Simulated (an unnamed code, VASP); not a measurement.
GaSb2: VASP beside the unnamed code

```
CELL_PARAMETERS angstrom
3.28107 0.00000 0.00000
-1.64053 2.84149 0.00000
0.00000 0.00000 22.52170
ATOMIC_POSITIONS crystal
Ga 0.00000 0.00000 0.00000
Ga 0.00000 0.00000 0.50000
Sb 0.33333 0.66667 0.93634
Sb 0.33333 0.66667 0.56366
Sb 0.66667 0.33333 0.06366
Sb 0.66667 0.33333 0.43634
```

Change from the starting cell: species swapped into the VS2 type (P6_3/mmc, No. 194).

Alike in both runs: task relaxation of cell and atoms; functional PBE; k mesh 6 × 6 × 1; occupations gaussian, width 0.1 eV; no spin polarisation.

|  | VASP | unnamed code |
| --- | --- | --- |
| version | VASP 6.6.1 | unnamed code |
| potentials or method | VASP PAW PBE potentials, release 64 (Ga_d, Sb) | scalar-relativistic, plane waves, PAW |
| plane-wave cutoff (eV) | 600 | 420 |
| valence electrons in the cell | 46 | 86 |

```tsv
	VASP	unnamed code	unnamed code less VASP
gap on the k mesh at the Fermi level, each at its own relaxed structure (eV)	none	none	-
relaxed volume (Å³/atom)	47.19	39.94	-7.255
relaxed length of the cell vector where the two differ most in proportion (Å)	28.286	23.986	-4.2998
```

A gap of «none» marks a metal or a gap that the smearing closes. One of these differences is far larger than is usual between the two programs; its cause wasn't traced. VASP's potentials hold 46 valence electrons a cell and the unnamed code's 86, so a difference there can come from the potentials and not from the codes.

The k mesh is coarse, so the values compare programs but aren't converged. Spin-orbit coupling is off throughout. Noted on VASP's run: the volume moved by over 15 %; too few bands were computed for a metal, which may touch its energy and stress.

How long it took:

- unnamed code: 18 s of wall time on 1 thread of an AMD EPYC 9R45 (Zen 5), started by `dft run input.yaml --threads 1 --pin off --max-ram 2560MiB --backend cpu --events-out ev --progress --plain --runs-dir out`.

Each time is that of a single run on a shared host, so it is rough. The unnamed code's time covers its whole relaxation, of 8 steps. The unnamed code was a development build.

Refining the calculation:

The output of the VASP run above holds a warning:

```
Your highest band is occupied at some k-points! Unless you are
performing a calculation for an insulator or semiconductor, without
unoccupied bands, you have included TOO FEW BANDS!! Please increase
the parameter NBANDS in file INCAR to ensure that the highest band
is unoccupied at all k-points. It is always recommended to include
a few unoccupied bands to accelerate the convergence of
molecular-dynamics runs (even for insulators or semiconductors),
since the presence of unoccupied bands improves wavefunction
prediction and helps to suppress 'band-crossings'.
```

With 27 bands the highest one wasn't always empty. A run without an empty band can't tell whether further states should be occupied, and if they should, its results are off.

The run was repeated with this line in the INCAR, and nothing else changed:

```
NBANDS = 38
```

The warning no longer appears.

|  | first run | second run |
| --- | --- | --- |
| energy per atom, σ → 0 (eV) | -3.5152 | -3.5247 |
| relaxed volume per atom (Å³) | 47.19 | 47.08 |
| relaxed length of the third cell vector (Å) | 28.286 | 28.335 |

With the change the energy per atom falls by 0.0095 eV. As far as this setting goes, the second run's values are the better ones. But the second run ends far from its input cell, whose plane waves it kept, so it should be relaxed again from there. The other settings and the input cell are as before, and weren't tested.

Both runs used VASP 6.6.1, the later one in a build with local bug fixes that don't change this comparison.
